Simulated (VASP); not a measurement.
The system is ZrBr3.

```
Zr Br
1.0
     7.57116    0.08793   -0.06309
    -3.70943    6.49334   -0.00033
    -0.05263   -0.03071    6.27255
Zr Br
2 6
Cartesian
  0.0186 0.1709 0.1802
  3.8224 6.5395 3.0413
  2.7368 4.6025 1.5812
  5.2722 0.1371 4.5621
  0.9166 1.9990 4.5932
  6.4099 1.9925 1.4296
  2.3293 0.0345 1.6770
  4.9101 4.6334 4.8685
```

The cell was built by a generator and needn't be a form met in nature.

```yaml
Program: VASP 6.6.1
Task: relaxation of cell and atoms
Functional: PBE
Potentials_or_basis: VASP PAW PBE potentials, release 64 (Zr_sv, Br)
Cutoff: 520 eV
k_mesh: 4 × 4 × 4
Occupations: gaussian, width 0.15 eV
Spin: no spin polarisation
```

At the start: pressure -0.6 GPa; volume 38.80 Å³/atom.

Problem. How do energy, volume and symmetry change on relaxing?

Solution. Over 17 steps the energy falls by 56.2 meV/atom and the volume is 38.38 Å³/atom (-1.1 %); space group P1 (No. 1, to 0.05 Å).

Step by step:
```tsv
step	energy change (eV)	largest force (eV/Å)	pressure (GPa)	volume (Å³)
1	0.0000	2.3763	-0.62	310.39
2	-0.3757	0.4512	-0.16	303.44
3	-0.3763	0.4733	-0.12	303.15
4	-0.4058	0.2631	0.26	301.55
5	-0.4098	0.2638	0.47	300.71
6	-0.4247	0.2107	-0.14	305.03
7	-0.4248	0.2106	-0.11	305.08
8	-0.4338	0.1613	-0.08	305.15
9	-0.4384	0.2193	0.04	305.24
10	-0.4448	0.1461	0.01	305.87
11	-0.4457	0.1274	0.03	306.07
12	-0.4464	0.1355	0.00	306.47
13	-0.4486	0.0410	0.04	306.48
14	-0.4486	0.0560	0.05	306.48
15	-0.4491	0.0522	-0.05	307.40
16	-0.4491	0.0366	-0.02	307.09
17	-0.4497	0.0233	0.03	307.04
```

Final structure:
```cif
data_structure
_symmetry_space_group_name_H-M 'P 1'
_symmetry_Int_Tables_number 1
_cell_length_a 7.4904
_cell_length_b 7.3960
_cell_length_c 6.3475
_cell_angle_alpha 86.891
_cell_angle_beta 92.101
_cell_angle_gamma 119.015
_cell_volume 307.04
loop_
_atom_site_label
_atom_site_type_symbol
_atom_site_fract_x
_atom_site_fract_y
_atom_site_fract_z
_atom_site_occupancy
Zr1 Zr 0.00122 0.00526 0.01957 1
Zr2 Zr 0.00157 0.00527 0.49275 1
Br1 Br 0.70948 0.70780 0.26315 1
Br2 Br 0.71254 0.00584 0.74144 1
Br3 Br 0.28211 0.29739 0.74910 1
Br4 Br 0.99389 0.30296 0.23720 1
Br5 Br 0.30005 0.00723 0.26841 1
Br6 Br 0.00513 0.71417 0.77555 1
```

The PBE cell relaxation behind this (8 atoms in its input) needed 12 min of wall time on 4 MPI ranks of Intel Xeon Platinum 8259CL (Skylake/Cascade Lake). The command was `mpirun -np 4 vasp_std > vasp.out`. The host was shared with other jobs, which can slow a run.

A closer look at the VASP input:

The output of the VASP run above holds a warning:

```
You have a (more or less) 'small supercell' and for smaller cells
it is recommended to use the reciprocal-space projection scheme!
The real-space optimization is not efficient for small cells and it
is also less accurate ...
Therefore, set LREAL=.FALSE. in the INCAR file.
```

LREAL = Auto evaluates the projectors on a real-space grid. That approximation is meant to save time in large cells, and LREAL = .FALSE. avoids its error.

The run was repeated with this line in the INCAR, and nothing else changed:

```
LREAL = .FALSE.
```

The warning no longer appears.

|  | first run | second run |
| --- | --- | --- |
| relaxed volume per atom (Å³) | 38.38 | 39.45 |
| relaxed length of the first cell vector (Å) | 7.490 | 7.590 |
| relaxed length of the second cell vector (Å) | 7.396 | 7.536 |
| relaxed length of the third cell vector (Å) | 6.348 | 6.340 |

With the change the relaxed volume per atom grows by 1.07 Å³ (2.8 %). A relaxation stops anywhere within its force threshold, so in a soft cell part of that change may come from there. As far as this setting goes, the second run's values are the better ones. The other settings and the input cell are as before, and weren't tested.

Both runs used VASP 6.6.1, the later one in a build with local bug fixes that don't change this comparison. The second took 38 min on one core of an Intel Xeon 6975P-C, on a shared host.
